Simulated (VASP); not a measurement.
# ZrFe5Co14 in VASP: a series of runs

ZrFe5Co14 is run at these levels: PBE; tasks: single point.

All numbers are computed with VASP 6.6.1; they aren't measurements. Logs are shortened: lines on timing, memory, paths and dates and some standing lists are left out, and cuts for length are marked.

## Step 1: The cell of the first run

The cell holds a disordered packing, 20 atoms: a = 6.049 Å, b = 6.486 Å, c = 6.075 Å, α = 90.43°, β = 94.19°, γ = 91.07°.

## Step 2: Single point, PBE

INCAR

```
SYSTEM = ZrFe5Co14
ALGO     = Normal         ! electronic algorithm
EDIFF    = 1E-6           ! SCF threshold, eV
ENCUT    = 400            ! plane-wave cutoff, eV
GGA      = PE             ! functional
GGA_COMPAT= .FALSE.      
ISIF     = 2              ! what is computed and relaxed
ISMEAR   = -1             ! smearing method
ISYM     = -1           
LASPH    = .TRUE.         ! aspherical terms in the spheres
LCHARG   = .FALSE.        ! write CHGCAR
LREAL    = Auto         
LWAVE    = .FALSE.        ! write WAVECAR
NBANDS   = 105            ! bands
NELM     = 120            ! most SCF steps
PREC     = Accurate       ! precision mode
SIGMA    = 0.2249         ! smearing width, eV
```

KPOINTS

```
explicit points
1
Reciprocal
  0.25000000   0.25000000   0.25000000 1
```

POSCAR

```
ZrFe5Co14
1.0
    6.0449880000     -0.0587590000     -0.2216450000
   -0.0587590000      6.4854100000     -0.0245630000
   -0.2216450000     -0.0245630000      6.0708720000
Co Fe Zr
14 5 1
Direct
    0.7236673072      0.1166029966      0.1267464311
    0.9129383307      0.5936437534      0.7408619203
    0.9610451687      0.9623163560      0.4518611549
    0.3366181096      0.4006748101      0.2205787729
    0.7317959124      0.4059836381      0.4006330690
    0.6458988094      0.4539913869      1.0281281885
    0.3197625716      0.8437505866      0.5811408675
    0.5414823523      0.7395910663      0.2520187267
    0.5824628933      0.9091119347      0.8311971500
    0.8454593100      0.7521340091      0.0744241513
    0.7572044087      0.2159304727      0.7146143868
    0.0133752373      0.9348523096      0.8403941529
    0.5201828682      0.0883521975      0.4299474815
    0.5722479878      0.5523696917      0.6603917464
    0.1509390421      0.9980584525      0.1515792449
    0.3901850059      0.2153759975      0.8814789434
    0.2944662857      0.5824224467      0.9329811306
    1.0302147667      0.3515807724      0.0774362942
    0.1510874151      0.6630661232      0.3118072104
    0.2035881841      0.3471100546      0.5481977494
```

Potentials or basis: VASP PAW PBE potentials, release 64 (Co, Fe, Zr_sv).

The run is started by

```console
cat potpaw_PBE.64/Co/POTCAR potpaw_PBE.64/Fe/POTCAR potpaw_PBE.64/Zr_sv/POTCAR > POTCAR
mpirun -np 1 vasp_std > vasp.out
```

OUTCAR:

```text
SYSTEM = ZrFe5Co14
   EDIFF = 1E-6
   ENCUT = 400
   GGA = PE
   ISIF = 2
   ISMEAR = -1
   ISYM = -1
   LASPH = .TRUE.
   LREAL = Auto
   NELM = 120
   PREC = Accurate

 ion  position               nearest neighbor table
   1  0.724  0.117  0.127-  13 2.30   6 2.32   9 2.34  18 2.42   5 2.50  10 2.51  16 2.51   3 2.58
                            11 2.61  15 2.70   8 2.80  12 2.82   4 3.09
   2  0.913  0.594  0.741-  14 2.09  10 2.33  12 2.35  17 2.51   5 2.56  11 2.61   6 2.62  18 2.65
                            20 2.72   9 2.96   3 3.00  19 3.10
   3  0.961  0.962  0.452-  15 2.24  12 2.37   7 2.40  19 2.45   1 2.58  11 2.66  10 2.70  13 2.80
                            20 2.91   2 3.00   8 3.06
   4  0.337  0.401  0.221-  18 2.01  17 2.12  19 2.15  20 2.23   6 2.30  16 2.42   8 2.50   5 2.55
                            13 2.62  15 2.84  14 3.08   1 3.09
   5  0.732  0.406  0.401-  14 2.13  11 2.28   6 2.31  13 2.42   1 2.50   4 2.55   2 2.56   8 2.61
                            18 2.79  20 2.96  19 3.09  10 3.11  20 3.40
   6  0.646  0.454  0.028-  10 2.27  16 2.30   4 2.30   5 2.31   1 2.32  17 2.33  14 2.34   8 2.41
                            18 2.43  11 2.58   2 2.62
   7  0.320  0.844  0.581-   9 2.15  19 2.19  13 2.22   3 2.40  14 2.48   8 2.58  12 2.59  17 2.75
                            15 2.92  16 3.02  20 3.29  20 3.36
   8  0.541  0.740  0.252-  10 2.20   6 2.41  19 2.46   4 2.50  13 2.51  17 2.55   7 2.58   5 2.61
                            14 2.77   1 2.80   9 2.82  15 2.95   3 3.06
   9  0.582  0.909  0.831-   7 2.15   1 2.34  10 2.34  16 2.35  11 2.37  14 2.53  12 2.61  13 2.71
                             8 2.82  17 2.82   2 2.96
  10  0.845  0.752  0.074-  12 2.16   8 2.20   6 2.27   2 2.33   9 2.34  19 2.34  15 2.44   1 2.51
                             3 2.70  18 2.85   5 3.11
  11  0.757  0.216  0.715-   5 2.28  13 2.30   9 2.37  14 2.48  12 2.50  16 2.51   6 2.58   2 2.61
                             1 2.61   3 2.66  18 2.78  20 3.06
  12  0.013  0.935  0.840-  15 2.04  10 2.16   2 2.35   3 2.37  11 2.50   7 2.59   9 2.61   1 2.82
                            16 2.89  17 2.91  18 3.05  20 3.45
  13  0.520  0.088  0.430-   7 2.22   1 2.30  11 2.30   5 2.42   8 2.51   4 2.62  20 2.70   9 2.71
                            15 2.75   3 2.80  16 3.02
  14  0.572  0.552  0.660-   2 2.09   5 2.13   6 2.34  17 2.45   7 2.48  11 2.48   9 2.53  20 2.62
                             8 2.77  16 2.82   4 3.08
  15  0.151  0.998  0.152-  12 2.04   3 2.24  19 2.39  10 2.44  18 2.45  16 2.66   1 2.70  13 2.75
                             4 2.84   7 2.92   8 2.95  20 3.29
  16  0.390  0.215  0.881-   6 2.30   9 2.35  20 2.41   4 2.42  17 2.48  11 2.51   1 2.51  15 2.66
                            18 2.72  14 2.82  12 2.89   7 3.02  13 3.02
  17  0.294  0.582  0.933-   4 2.12   6 2.33  18 2.39  14 2.45  16 2.48   2 2.51   8 2.55  19 2.57
                             7 2.75  20 2.80   9 2.82  12 2.91
  18  0.030  0.352  0.077-   4 2.01  17 2.39   1 2.42   6 2.43  15 2.45  19 2.53   2 2.65  16 2.72
                            11 2.78   5 2.79  10 2.85  20 2.97  12 3.05  20 3.45
  19  0.151  0.663  0.312-   4 2.15   7 2.19  10 2.34  15 2.39   3 2.45   8 2.46  20 2.52  18 2.53
                            17 2.57   5 3.09   2 3.10
  20  0.204  0.347  0.548-   4 2.23  16 2.41  19 2.52  14 2.62  13 2.70   2 2.72  17 2.80   3 2.91
                             5 2.96  18 2.97  11 3.06   7 3.29  15 3.29   7 3.36   5 3.40  12 3.45

IMPORTANT INFORMATION: All symmetrisations will be switched off!
NOSYMM: (Re-)initialisation of all symmetry stuff for point group C_1.

----------------------------------------------------------------------------------------

                                     Primitive cell

  volume of cell :     237.6600

  direct lattice vectors                    reciprocal lattice vectors
     6.044988000 -0.058759000 -0.221645000     0.165663105  0.001523869  0.006054456
    -0.058759000  6.485410000 -0.024563000     0.001523869  0.154208637  0.000679570
    -0.221645000 -0.024563000  6.070872000     0.006054456  0.000679570  0.164944778

  length of vectors
     6.049335422  6.485722691  6.074966394     0.165780707  0.154217663  0.165057257

  position of ions in fractional coordinates (direct lattice)
     0.723667307  0.116602997  0.126746431
     0.912938331  0.593643753  0.740861920
     0.961045169  0.962316356  0.451861155
     0.336618110  0.400674810  0.220578773
     0.731795912  0.405983638  0.400633069
     0.645898809  0.453991387  0.028128188
[... 12 lines left out ...]
     0.151087415  0.663066123  0.311807210
     0.203588184  0.347110055  0.548197749

  ion indices of the primitive-cell ions
   primitive index   ion index
                 1           1
                 2           2
                 3           3
                 4           4
                 5           5
                 6           6
[... 12 lines left out ...]
                19          19
                20          20

----------------------------------------------------------------------------------------

 KPOINTS: explicit points

Read explicit list of k-points.

 Found      1 k-points:

 Following reciprocal coordinates:
            Coordinates               Weight
  0.250000  0.250000  0.250000      1.000000
   k-points           NKPTS =      1   k-points in BZ     NKDIM =      1   number of bands    NBANDS=    105
   number of dos      NEDOS =    301   number of ions     NIONS =     20
   total plane-waves  NPLWV =  67200
   dimension x,y,z NGX =    40 NGY =   42 NGZ =   40
   dimension x,y,z NGXF=    80 NGYF=   84 NGZF=   80
   ions per type =              14   5   1
   NGX,Y,Z   is equivalent  to a cutoff of  10.99, 10.77, 10.95 a.u.
   NGXF,Y,Z  is equivalent  to a cutoff of  21.99, 21.53, 21.89 a.u.
 SYSTEM =  ZrFe5Co14
   PREC   = accura    normal or accurate (medium, high low for compatibility)
   ISTART =      0    job   : 0-new  1-cont  2-samecut
   ICHARG =      2    charge: 1-file 2-atom 10-const
   ISPIN  =      1    spin polarized calculation?
   LNONCOLLINEAR =      F non collinear calculations
   LSORBIT =      F    spin-orbit coupling
   LASPH  =      T    aspherical Exc in radial PAW
   ENCUT  =  400.0 eV  29.40 Ry    5.42 a.u.   9.86 10.58  9.91*2*pi/ulx,y,z
   NELM   =    120;   NELMIN=  2; NELMDL= -5     # of ELM steps
   EDIFF  = 0.1E-05   stopping-criterion for ELM
   LREAL  =      T    real-space projection
   EDIFFG = 0.1E-04   stopping-criterion for IOM
   NSW    =      0    number of steps for IOM
   IBRION =     -1    ionic relax: 0-MD 1-quasi-New 2-CG
   NFREE  =      0    steps in history (QN), initial steepest desc. (CG)
   ISIF   =      2    stress and relaxation
   ISYM   =     -1    0-nonsym 1-usesym 2-fastsym
   POTIM  = 0.5000    time-step for ionic-motion
   TEBEG  =    0.0;   TEEND  =   0.0 temperature during run
   PSTRESS=    0.0 pullay stress
   NELECT =     178.0000    total number of electrons
   NUPDOWN=      -1.0000    fix difference up-down
   EMIN   =  10.00;   EMAX   =-10.00  energy-range for DOS
   EFERMI =   0.00;   METHOD = LEGACY
   ISMEAR =    -1;   SIGMA  =   0.22  broadening in eV -4-tet -1-fermi 0-gaus
   EFERMI_NEDOS =   21; number of points for ismear=-14 and -15
   IALGO  =     38    algorithm
   IMIX   =      4    mixing-type and parameters
     AMIX     =   0.40;   BMIX     =  1.00
     AMIX_MAG =   1.60;   BMIX_MAG =  1.00
  volume/ion in A,a.u.               =      11.88        80.19
  Fermi-wavevector in a.u.,A,eV,Ry     =   1.486721  2.809495 30.073493  2.210339
  Thomas-Fermi vector in A             =   2.599972
   LORBIT       =      0    0 simple, 1 ext, 2 COOP (PROOUT), +10 PAW based schemes
   GGA     = PE    functional components
   LHFCALC =     F    Hartree Fock is set to
   AEXX    =    0.0000 exact exchange contribution
   IVDW    =     0    specifies the selected vdW correction
   LEPSILON=     F    determine dielectric tensor
   LRPA    =     F    only Hartree local field effects (RPA)
 non-spin polarized calculation
  energy-cutoff  :      400.00
  volume of cell :      237.66
 maximum number of plane-waves:      4325
 NGX is ok and might be reduce to    40
   NGX = 19   NGY = 21   NGZ = 19

 number of electron     178.0000008 magnetization

 Free energy of the ion-electron system (eV)
  ---------------------------------------------------
  ext. energy  EPLUGINS =         0.00000000
  ---------------------------------------------------
  free energy    TOTEN  =      -139.65450797 eV

  energy without entropy =     -132.48766681  energy(sigma->0) =     -136.07108739

 E-fermi :   8.6665     XC(G=0): -12.8937

 val. band max:        8.6572170725   @ k =   0.2500   0.2500   0.2500
 cond. band min:       8.6883813790   @ k =   0.2500   0.2500   0.2500
 fundamental gap:      0.0311643065
 Fermi energy:         8.6665492011

 k-point     1 :       0.2500    0.2500    0.2500
  band No.  band energies     occupation
      1     -39.7244      2.00000
      2     -18.0118      2.00000
      3     -17.8591      2.00000
      4     -17.8239      2.00000
      5       1.1617      2.00000
      6       2.7132      2.00000
[... 93 lines left out ...]
    100       9.0650      0.29068
    101       9.1183      0.23662
 [bands above 101 left out]

------------------------ aborting loop because EDIFF is reached ----------------------------------------

  FORCE on cell =-STRESS in cart. coord.  units (eV):
  Direction    XX          YY          ZZ          XY          YZ          ZX
  --------------------------------------------------------------------------------------
  -------------------------------------------------------------------------------------
  Total        7.4296648     -5.1425584     14.4132913      2.3618305     -1.2117942      6.3747702
  in kB       50.0868529    -34.6683966     97.1667519     15.9222061     -8.1692727     42.9753134
  external PRESSURE =      37.5284027 kB  Pullay stress =       0.0000000 kB

 VOLUME and BASIS-vectors are now :
 -----------------------------------------------------------------------------
  energy-cutoff  :      400.00
  volume of cell :      237.66
      direct lattice vectors                 reciprocal lattice vectors
     6.044988000 -0.058759000 -0.221645000     0.165663105  0.001523869  0.006054456
    -0.058759000  6.485410000 -0.024563000     0.001523869  0.154208637  0.000679570
    -0.221645000 -0.024563000  6.070872000     0.006054456  0.000679570  0.164944778

 POSITION                                       TOTAL-FORCE (eV/Angst)
 -----------------------------------------------------------------------------------
      4.33962      0.71058      0.60620         0.657992     -0.727514     -0.053480
      5.31961      3.77818      4.28075         2.062568      0.080776     -0.387854
      5.65281      6.17345      2.50654        -1.684126      0.155879      0.159136
      1.96242      2.57334      1.25465         5.162297     -2.445629      0.570810
      4.31104      2.58013      2.26002         1.547237      0.220704     -1.568819
      3.87154      2.90568      0.01645         0.808919     -0.081856     -0.917865
[... 12 lines left out ...]
      0.80525      4.28372      1.84317        -1.468647      0.929035     -0.594446
      1.08879      2.22572      3.27439        -2.524984     -1.822521      2.368578
 -----------------------------------------------------------------------------------
    total drift:                               -0.000525      0.002023      0.005679

  FREE ENERGIE OF THE ION-ELECTRON SYSTEM (eV)
  ---------------------------------------------------
  free  energy   TOTEN  =      -139.6545079726 eV

  energy  without entropy=     -132.4876668051  energy(sigma->0) =     -136.07108739
```

It took 2.4 min on 1 thread of Intel Xeon 6975P-C (Granite Rapids), shared host; peak memory 0.26 GiB.

Results:

```
Free energy   : -139.6545 eV
Pressure      : 3.8 GPa
Largest force : 5.741 eV/Å
```

Forces on the atoms (eV/Å):
```
Co   0.658 -0.728 -0.053
Co   2.063  0.081 -0.388
Co  -1.684  0.156  0.159
Co   5.162 -2.446  0.571
Co   1.547  0.221 -1.569
Co   0.809 -0.082 -0.918
Co  -2.128 -0.086  0.200
Co  -1.088  0.402  0.708
Co   0.960 -0.850  0.339
Co   0.948 -0.477  2.012
Co   0.548  0.116  1.202
Co   0.637  1.155 -2.726
Co   0.375 -0.056 -0.433
Co  -2.739  1.134  0.244
Fe   2.048  1.100  1.432
Fe  -0.233 -0.996  0.802
Fe  -0.693  2.667 -1.544
Fe  -3.195 -0.418 -1.812
Fe  -1.469  0.929 -0.594
Zr  -2.525 -1.823  2.369
```

Stress tensor (GPa, compression positive):
```
 5.01  1.59  4.30
 1.59 -3.47 -0.82
 4.30 -0.82  9.72
```

Caveat: the atoms stand as in a frame of molecular dynamics; the run has no spin polarisation. Spin polarisation is off, so any magnetic state and its effect on volume and gap are missing.

## Step 3: Single point, PBE

INCAR

```
PREC = Accurate
ENCUT = 400
EDIFF = 1E-6
ISMEAR = -1
SIGMA = 0.2249
LREAL = Auto
LASPH = True
NELM = 120
ALGO = Normal
ISIF = 2
LWAVE = False
LCHARG = False
GGA = PE
NBANDS = 105
ISYM = -1
GGA_COMPAT = False
```

KPOINTS is that of step 2.

POSCAR

```
ZrFe5Co14
1.0
    6.0449880000     -0.0587590000     -0.2216450000
   -0.0587590000      6.4854100000     -0.0245630000
   -0.2216450000     -0.0245630000      6.0708720000
Co Fe Zr
14 5 1
Direct
    0.6833574632      0.1295936946      0.0679819925
    0.9786273507      0.6130853552      0.7711895548
    0.8611347309      0.9543659544      0.4199441692
    0.4287019586      0.3687426553      0.2532754885
    0.8285346361      0.5061336287      0.3909225429
    0.5968528703      0.4837353966      0.9645768264
    0.2295942132      0.7804915377      0.6510156404
    0.4885065855      0.7582874399      0.2666932949
    0.5184975728      0.8726814507      0.8758542544
    0.8871111276      0.7331927430      0.0992869161
    0.7257109710      0.2044698936      0.6752449405
   -0.0278953816      0.9501001928      0.8602937830
    0.4934877696      0.0735031604      0.4396565361
    0.5163562785      0.5838858443      0.5818717271
    0.2273356401      0.9813960969      0.1538918693
    0.3406092931      0.1788252546      0.9211103169
    0.2801238840      0.6475642433      0.9773569890
    1.0324261208      0.3475832863      0.0444894532
    0.1694740908      0.6055590582      0.3218110071
    0.1335812542      0.2186826684      0.5337973061
```

Potentials or basis: VASP PAW PBE potentials, release 64 (Co, Fe, Zr_sv).

The run is started by

```console
cat potpaw_PBE.64/Co/POTCAR potpaw_PBE.64/Fe/POTCAR potpaw_PBE.64/Zr_sv/POTCAR > POTCAR
mpirun -np 1 vasp_std > vasp.out
```

OUTCAR:

```text
PREC = Accurate
   ENCUT = 400
   EDIFF = 1E-6
   ISMEAR = -1
   LREAL = Auto
   LASPH = True
   NELM = 120
   ISIF = 2
   GGA = PE
   ISYM = -1

 ion  position               nearest neighbor table
   1  0.683  0.130  0.068-   9 2.21  16 2.23   6 2.44  11 2.47   4 2.52  12 2.52  18 2.53   3 2.60
                            13 2.63  10 2.87   8 2.97  15 2.99
   2  0.979  0.613  0.771-   7 2.03  17 2.14  10 2.25  12 2.25  18 2.41   5 2.51   6 2.79  14 2.95
                            19 3.04  11 3.07  20 3.12
[... 294 lines left out ...]
  Total       11.5667560     -0.6569314      8.7930069      5.5626161     -2.7455140      1.3570003
  in kB       77.9769230     -4.4286824     59.2777805     37.5002025    -18.5087964      9.1481747
  external PRESSURE =      44.2753404 kB  Pullay stress =       0.0000000 kB

 VOLUME and BASIS-vectors are now :
 -----------------------------------------------------------------------------
  energy-cutoff  :      400.00
  volume of cell :      237.66
      direct lattice vectors                 reciprocal lattice vectors
     6.044988000 -0.058759000 -0.221645000     0.165663105  0.001523869  0.006054456
    -0.058759000  6.485410000 -0.024563000     0.001523869  0.154208637  0.000679570
    -0.221645000 -0.024563000  6.070872000     0.006054456  0.000679570  0.164944778

 POSITION                                       TOTAL-FORCE (eV/Angst)
 -----------------------------------------------------------------------------------
      4.10821      0.79865      0.25806         1.858789      0.320690      1.738534
      5.70884      3.89966      4.44983        -4.505658     -3.325092     -1.588708
      5.05639      6.12854      2.33512         0.315775     -1.597282      0.193266
      2.51369      2.36004      1.43353        -0.281329     -0.248308      0.229273
      4.89210      3.22420      2.17717        -1.224660     -0.681695      0.185930
      3.36575      3.07846      5.71165         2.211884     -0.222418     -0.751642
[... 12 lines left out ...]
      0.91756      3.90944      1.90124        -0.806539     -0.040090      1.054303
      0.67633      1.39729      3.20564        -0.230799      1.292994      0.125382
 -----------------------------------------------------------------------------------
    total drift:                                0.003634      0.007025      0.002228

  FREE ENERGIE OF THE ION-ELECTRON SYSTEM (eV)
  ---------------------------------------------------
  free  energy   TOTEN  =      -140.2891324502 eV

  energy  without entropy=     -133.4634167579  energy(sigma->0) =     -136.87627460
```

Wall time 100 s (1 thread of Intel Xeon 6975P-C (Granite Rapids), shared host); peak memory 0.25 GiB.

What came out:

```yaml
Free_energy: -140.2891 eV
Pressure: 4.4 GPa
Largest_force: 5.821 eV/Å
```

Forces in eV/Å, atoms in the order of the input:
```
Co   1.859  0.321  1.739
Co  -4.506 -3.325 -1.589
Co   0.316 -1.597  0.193
Co  -0.281 -0.248  0.229
Co  -1.225 -0.682  0.186
Co   2.212 -0.222 -0.752
Co   0.511  3.298 -3.383
Co   3.243  0.565  0.080
Co   2.541  0.082 -0.815
Co  -1.439 -0.459  1.283
Co   0.245  1.534  1.593
Co  -0.506  3.258 -1.612
Co   0.129 -1.032 -0.026
Co   0.574 -1.325  1.177
Fe  -1.295 -0.408  1.472
Fe  -0.010  0.945 -1.604
Fe  -0.695 -1.735  0.585
Fe  -0.634 -0.222  0.065
Fe  -0.807 -0.040  1.054
Zr  -0.231  1.293  0.125
```

Caveat: the atoms stand as in a frame of molecular dynamics; the run has no spin polarisation.

(Part 1 of 2 ends here.)

Refining the calculation:

The output of some of the VASP runs behind these results holds a warning:

```
Your highest band is occupied at some k-points! Unless you are
performing a calculation for an insulator or semiconductor, without
unoccupied bands, you have included TOO FEW BANDS!! Please increase
the parameter NBANDS in file INCAR to ensure that the highest band
is unoccupied at all k-points. It is always recommended to include
a few unoccupied bands to accelerate the convergence of
molecular-dynamics runs (even for insulators or semiconductors),
since the presence of unoccupied bands improves wavefunction
prediction and helps to suppress 'band-crossings'.
```

With so few bands the highest one wasn't always empty. A run without an empty band can't tell whether further states should be occupied, and if they should, its results are off.

Each run in the table below was done again with the change shown and all else as before. The warning no longer appears. Rows with the same label are different runs. No other runs are compared here.

| run | change | quantity | first run | second run |
| --- | --- | --- | --- | --- |
| ZrFe5Co14, PBE, 1×1×1 mesh | NBANDS 105 → 147 | energy per atom, σ → 0 (eV) | -6.8036 | -6.8022 |
| ZrFe5Co14, PBE, 1×1×1 mesh | NBANDS 105 → 147 | energy per atom, σ → 0 (eV) | -6.8438 | -6.8427 |

The values in the table hardly move, which could only be known by checking.

All runs used VASP 6.6.1, the later ones in a build with local bug fixes. The second runs took 111 s to 152 s each on one core of an Intel Xeon, on a shared host.
